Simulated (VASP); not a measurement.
# PtSeO in VASP: relaxation of cell and atoms with PBE

Aim: the relaxation of cell and atoms of PtSeO with PBE.

Everything below comes from runs of VASP 6.6.1. Logs are shortened: lines on timing, memory, paths and dates and some standing lists are left out, and cuts for length are marked.

## Step 1: The cell of the first run

The cell holds a slab with vacuum, 3 atoms: a = 3.024 Å, b = 3.024 Å, c = 18.000 Å, α = 90.00°, β = 90.00°, γ = 120.00°.

## Step 2: Relaxation of cell and atoms, PBE

INCAR reads:

```
SYSTEM = PtSeO
  PREC = Accurate
  ENCUT = 800
  EDIFF = 1E-7
  ISMEAR = -1
  SIGMA = 0.02
  LREAL = .False.
  LASPH = .True.
  NELM = 300
  ALGO = Normal
  ISIF = 3
  LWAVE = .False.
  LCHARG = .False.
  LDIPOL = .True.
  IDIPOL = 3
  DIPOL = 0.5 0.5 0.500
  GGA = PE
  IBRION = 2
  NSW = 80
  EDIFFG = -0.005
  GGA_COMPAT = .False.
  NELMIN = 4
  NELMDL = -8
  AMIX = 0.1
  BMIX = 1E-4
  AMIX_MAG = 0.4
  BMIX_MAG = 1E-4
  KPAR = 4
```

KPOINTS reads:

```
regular mesh
0
Gamma
  12 12 1
  0 0 0
```

POSCAR reads:

```
PtSeO
1.0
    3.0244357850      0.0000000000      0.0000000000
   -1.5122178925      2.6192382219      0.0000000000
    0.0000000000      0.0000000000     18.0000000000
Pt O Se
1 1 1
Direct
    0.3333333333      0.6666666667      0.5000000000
    0.6666666667      0.3333333333      0.5820275672
    0.6666666667      0.3333333333      0.4179724328
```

Potentials or basis: VASP PAW PBE potentials, release 64 (Pt, O, Se).

Run with:

```
cat potpaw_PBE.64/Pt/POTCAR potpaw_PBE.64/O/POTCAR potpaw_PBE.64/Se/POTCAR > POTCAR
mpirun -np 4 vasp_std > vasp.out
```

OUTCAR:

```text
SYSTEM = PtSeO
   PREC = Accurate
   ENCUT = 800
   EDIFF = 1E-7
   ISMEAR = -1
   LREAL = .False.
   LASPH = .True.
   NELM = 300
   ISIF = 3
   GGA = PE
   IBRION = 2
   NSW = 80
   EDIFFG = -0.005
   NELMIN = 4
   NELMDL = -8
   AMIX = 0.1
   AMIX_MAG = 0.4

 ion  position               nearest neighbor table
   1  0.333  0.667  0.500-   2 2.29   3 2.29   2 2.29   3 2.29   2 2.29   3 2.29
   2  0.667  0.333  0.582-   1 2.29   1 2.29   1 2.29
   3  0.667  0.333  0.418-   1 2.29   1 2.29   1 2.29

  LATTYP: Found a hexagonal cell.
 ALAT       =     3.0244357850
 C/A-ratio  =     5.9515232855

  Lattice vectors:

 A1 = (   3.0244357850,   0.0000000000,   0.0000000000)
 A2 = (  -1.5122178925,   2.6192382219,   0.0000000000)
 A3 = (   0.0000000000,   0.0000000000,  18.0000000000)

Analysis of symmetry for initial positions (statically):
=====================================================================
 Subroutine PRICEL returns:
 Original cell was already a primitive cell.

 Routine SETGRP: Setting up the symmetry group for a
 hexagonal supercell.

 Subroutine GETGRP returns: Found  6 space group operations
 (whereof  6 operations were pure point group operations)
 out of a pool of 24 trial point group operations.

The static configuration has the point symmetry C_3v.

Analysis of symmetry for dynamics (positions and initial velocities):
=====================================================================
 Subroutine PRICEL returns:
 Original cell was already a primitive cell.

 Routine SETGRP: Setting up the symmetry group for a
 hexagonal supercell.

 Subroutine GETGRP returns: Found  6 space group operations
 (whereof  6 operations were pure point group operations)
 out of a pool of 24 trial point group operations.

The dynamic configuration has the point symmetry C_3v.

 Subroutine INISYM returns: Found  6 space group operations
 (whereof  6 operations are pure point group operations),
 and found     1 'primitive' translations

----------------------------------------------------------------------------------------

                                     Primitive cell

  volume of cell :     142.5909

  direct lattice vectors                    reciprocal lattice vectors
     3.024435785  0.000000000  0.000000000     0.330640183  0.190895198  0.000000000
    -1.512217893  2.619238222  0.000000000     0.000000000  0.381790397  0.000000000
     0.000000000  0.000000000 18.000000000     0.000000000  0.000000000  0.055555556

  length of vectors
     3.024435785  3.024435785 18.000000000     0.381790397  0.381790397  0.055555556

  position of ions in fractional coordinates (direct lattice)
     0.333333333  0.666666667  0.500000000
     0.666666667  0.333333333  0.582027567
     0.666666667  0.333333333  0.417972433

  ion indices of the primitive-cell ions
   primitive index   ion index
                 1           1
                 2           2
                 3           3

----------------------------------------------------------------------------------------

 KPOINTS: regular mesh

Automatic generation of k-mesh.
 Grid dimensions read from file:
 generate k-points for:   12   12    1

 Generating k-lattice:

  Cartesian coordinates                     Fractional coordinates (reciprocal lattice)
     0.027553349  0.015907933  0.000000000     0.083333333  0.000000000  0.000000000
     0.000000000  0.031815866  0.000000000     0.000000000  0.083333333  0.000000000
     0.000000000  0.000000000  0.055555556     0.000000000  0.000000000  1.000000000

  Length of vectors
     0.031815866  0.031815866  0.055555556

  Shift w.r.t. Gamma in fractional coordinates (k-lattice)
     0.000000000  0.000000000  0.000000000

 Subroutine IBZKPT returns following result:
 ===========================================

 Found     19 irreducible k-points:

 Following reciprocal coordinates:
            Coordinates               Weight
  0.000000  0.000000  0.000000      1.000000
  0.083333 -0.000000  0.000000      6.000000
  0.166667  0.000000  0.000000      6.000000
  0.250000  0.000000  0.000000      6.000000
  0.333333  0.000000  0.000000      6.000000
  0.416667 -0.000000  0.000000      6.000000
[... 11 lines left out ...]
  0.333333  0.250000  0.000000     12.000000
  0.333333  0.333333  0.000000      2.000000
   k-points           NKPTS =     19   k-points in BZ     NKDIM =     19   number of bands    NBANDS=     15
   number of dos      NEDOS =    301   number of ions     NIONS =      3
   total plane-waves  NPLWV = 131712
   dimension x,y,z NGX =    28 NGY =   28 NGZ =  168
   dimension x,y,z NGXF=    56 NGYF=   56 NGZF=  336
   ions per type =               1   1   1
   NGX,Y,Z   is equivalent  to a cutoff of  15.39, 15.39, 15.52 a.u.
   NGXF,Y,Z  is equivalent  to a cutoff of  30.78, 30.78, 31.03 a.u.
 SYSTEM =  PtSeO
   PREC   = accura    normal or accurate (medium, high low for compatibility)
   ISTART =      0    job   : 0-new  1-cont  2-samecut
   ICHARG =      2    charge: 1-file 2-atom 10-const
   ISPIN  =      1    spin polarized calculation?
   LNONCOLLINEAR =      F non collinear calculations
   LSORBIT =      F    spin-orbit coupling
   LASPH  =      T    aspherical Exc in radial PAW
   ENCUT  =  800.0 eV  58.80 Ry    7.67 a.u.   6.98  6.98 41.51*2*pi/ulx,y,z
   NELM   =    300;   NELMIN=  4; NELMDL= -8     # of ELM steps
   EDIFF  = 0.1E-06   stopping-criterion for ELM
   LREAL  =      F    real-space projection
   EDIFFG = -.5E-02   stopping-criterion for IOM
   NSW    =     80    number of steps for IOM
   IBRION =      2    ionic relax: 0-MD 1-quasi-New 2-CG
   NFREE  =      1    steps in history (QN), initial steepest desc. (CG)
   ISIF   =      3    stress and relaxation
   ISYM   =      2    0-nonsym 1-usesym 2-fastsym
   POTIM  = 0.5000    time-step for ionic-motion
   TEBEG  =    0.0;   TEEND  =   0.0 temperature during run
   PSTRESS=    0.0 pullay stress
   NELECT =      22.0000    total number of electrons
   NUPDOWN=      -1.0000    fix difference up-down
   EMIN   =  10.00;   EMAX   =-10.00  energy-range for DOS
   EFERMI =   0.00;   METHOD = LEGACY
   ISMEAR =    -1;   SIGMA  =   0.02  broadening in eV -4-tet -1-fermi 0-gaus
   EFERMI_NEDOS =   21; number of points for ismear=-14 and -15
   IALGO  =     38    algorithm
   IMIX   =      4    mixing-type and parameters
     AMIX     =   0.10;   BMIX     =  0.00
     AMIX_MAG =   0.40;   BMIX_MAG =  0.00
  volume/ion in A,a.u.               =      47.53       320.75
  Fermi-wavevector in a.u.,A,eV,Ry     =   0.878048  1.659271 10.489669  0.770969
  Thomas-Fermi vector in A             =   1.998081
   LORBIT       =      0    0 simple, 1 ext, 2 COOP (PROOUT), +10 PAW based schemes
   GGA     = PE    functional components
   LHFCALC =     F    Hartree Fock is set to
   AEXX    =    0.0000 exact exchange contribution
   IVDW    =     0    specifies the selected vdW correction
   LEPSILON=     F    determine dielectric tensor
   LRPA    =     F    only Hartree local field effects (RPA)
 conjugate gradient relaxation of ions
 non-spin polarized calculation
  energy-cutoff  :      800.00
  volume of cell :      142.59
 maximum number of plane-waves:      7360
 NGX is ok and might be reduce to    28
   NGX = 13   NGY = 13   NGZ = 83

--------------------------------------- Ionic step        1  -------------------------------------------

 number of electron      22.0000000 magnetization

 dipolmoment           0.000000      0.000000      0.201019 electrons x Angstroem

 Free energy of the ion-electron system (eV)
  ---------------------------------------------------
  ext. energy  EPLUGINS =         0.00000000
  ---------------------------------------------------
  free energy    TOTEN  =       -12.25428672 eV

  energy without entropy =      -12.25100133  energy(sigma->0) =      -12.25264403

------------------------ aborting loop because EDIFF is reached ----------------------------------------

  FORCE on cell =-STRESS in cart. coord.  units (eV):
  Direction    XX          YY          ZZ          XY          YZ          ZX
  --------------------------------------------------------------------------------------
  -------------------------------------------------------------------------------------
  Total        9.8347475      9.8347475      3.7405765     -0.0000000     -0.0000000      0.0000000
  in kB      110.5049993    110.5049993     42.0297933     -0.0000000     -0.0000000      0.0000000
  external PRESSURE =      87.6799306 kB  Pullay stress =       0.0000000 kB
[... 92 lines left out ...]
  FREE ENERGIE OF THE ION-ELECTRON SYSTEM (eV)
  ---------------------------------------------------
  free  energy   TOTEN  =       -13.1784096958 eV

  energy  without entropy=      -13.1687428288  energy(sigma->0) =      -13.17357626

[... ionic steps 4 to 57 ...]

--------------------------------------- Ionic step       58  -------------------------------------------

 number of electron      22.0000004 magnetization

------------------------ aborting loop because EDIFF is reached ----------------------------------------
[... 69 lines left out ...]
--------------------------------------- Ionic step       60  -------------------------------------------

 number of electron      22.0000004 magnetization

 dipolmoment           0.000000     -0.000000      0.178850 electrons x Angstroem

 Free energy of the ion-electron system (eV)
  ---------------------------------------------------
  ext. energy  EPLUGINS =         0.00000000
  ---------------------------------------------------
  free energy    TOTEN  =       -13.86167634 eV

  energy without entropy =      -13.86167634  energy(sigma->0) =      -13.86167634

 E-fermi :  -1.9509     XC(G=0):  -3.7746

 val. band max:       -2.4084840376   @ k =   0.0833   0.0833   0.0000
 cond. band min:      -1.1636332192   @ k =   0.1667   0.1667   0.0000
 fundamental gap:      1.2448508185
 Fermi energy:        -1.9509354324

 k-point     1 :       0.0000    0.0000    0.0000
  band No.  band energies     occupation
      1     -21.8433      2.00000
      2     -15.7161      2.00000
      3      -8.4877      2.00000
      4      -8.4877      2.00000
      5      -7.8997      2.00000
      6      -5.6655      2.00000
      7      -5.6655      2.00000
      8      -4.0398      2.00000
      9      -2.8968      2.00000
     10      -2.8968      2.00000
     11      -2.6127      2.00000
     12      -0.6217      0.00000
     13      -0.6217      0.00000
     14       0.2506      0.00000
[... 313 lines left out ...]
      4      -7.8906      2.00000
      5      -7.3602      2.00000
      6      -6.4703      2.00000
      7      -5.3674      2.00000
      8      -4.5905      2.00000
      9      -4.2798      2.00000
     10      -4.0838      2.00000
     11      -4.0567      2.00000
     12      -1.0371      0.00000
     13       0.3488      0.00000
     14       2.5887      0.00000
     15       4.3174      0.00000

------------------------ aborting loop because EDIFF is reached ----------------------------------------

 vacuum level on the upper side and lower side of the slab       (xc-potential included)         1.100        -1.273

  FORCE on cell =-STRESS in cart. coord.  units (eV):
  Direction    XX          YY          ZZ          XY          YZ          ZX
  --------------------------------------------------------------------------------------
  -------------------------------------------------------------------------------------
  Total        0.0007637      0.0007637      0.0076371      0.0000000     -0.0000000      0.0000000
  in kB        0.0066528      0.0066528      0.0665288      0.0000000     -0.0000000      0.0000000
  external PRESSURE =       0.0266115 kB  Pullay stress =       0.0000000 kB
[... 18 lines left out ...]
  FREE ENERGIE OF THE ION-ELECTRON SYSTEM (eV)
  ---------------------------------------------------
  free  energy   TOTEN  =       -13.8616763384 eV

  energy  without entropy=      -13.8616763384  energy(sigma->0) =      -13.86167634

 reached required accuracy - stopping structural energy minimisation

 vacuum level on the upper side and lower side of the slab         3.991         1.561
```

Wall time 29 min (4 MPI ranks of AMD EPYC 7R13 (Zen 3), shared host); peak memory 0.46 GiB.

Results:

```
Free energy                           : -13.8617 eV
Relaxed cell                          : a = 3.949 Å, b = 3.949 Å, c = 13.619 Å, α = 90.00°, β = 90.00°, γ = 120.00°
Space group after relaxing (to 0.1 Å) : P3m1 (No. 156)
Largest force after relaxing          : 0.004 eV/Å
Band gap on the k mesh                : 1.24 eV (least direct gap 1.35 eV)
```

Forces in eV/Å, atoms in the order of the input:
```
Pt   0.000  0.000 -0.001
O    0.000  0.000 -0.003
Se   0.000  0.000  0.004
```

Final structure:
```yaml
crystal:
  lattice:
    - [3.94887, 0.00000, 0.00000]
    - [-1.97444, 3.41982, 0.00000]
    - [0.00000, 0.00000, 13.61921]
  atoms:
    - { symbol: Pt, position: [0.33333, 0.66667, 0.49663] }
    - { symbol: O, position: [0.66667, 0.33333, 0.56901] }
    - { symbol: Se, position: [0.66667, 0.33333, 0.43436] }
```

Caveat: the relaxation moved the vacuum too, so the length across it says nothing of the material; spin-orbit coupling is left out, which moves the levels of the heavy elements.

A second look at the settings:

There is a fault in the input of the VASP run above. ISIF = 3 relaxes the whole cell, including the vector across the vacuum. That length has no physical value to relax to, so the relaxed volume means nothing, and if the vacuum shrinks the periodic images begin to interact. Only the in-plane vectors should relax.

The run was repeated with this line in the INCAR, and nothing else changed:

```
LATTICE_CONSTRAINTS = .TRUE. .TRUE. .FALSE.
```

|  | first run | second run |
| --- | --- | --- |
| length of the vector across the vacuum (Å) | 13.619 | 18.000 |
| relaxed length of the first cell vector (Å) | 3.949 | 3.949 |
| relaxed length of the second cell vector (Å) | 3.949 | 3.949 |
| gap on the k mesh (eV) | 1.24 | 1.24 |

The first run's third vector and volume are artefacts of the relaxation. The in-plane vectors agree to 0.002 Å, so those stand.

Both runs used VASP 6.6.1, the later one in a build with local bug fixes that don't change this comparison. The second took 50 min on one core of an Intel Xeon 6975P-C, on a shared host.
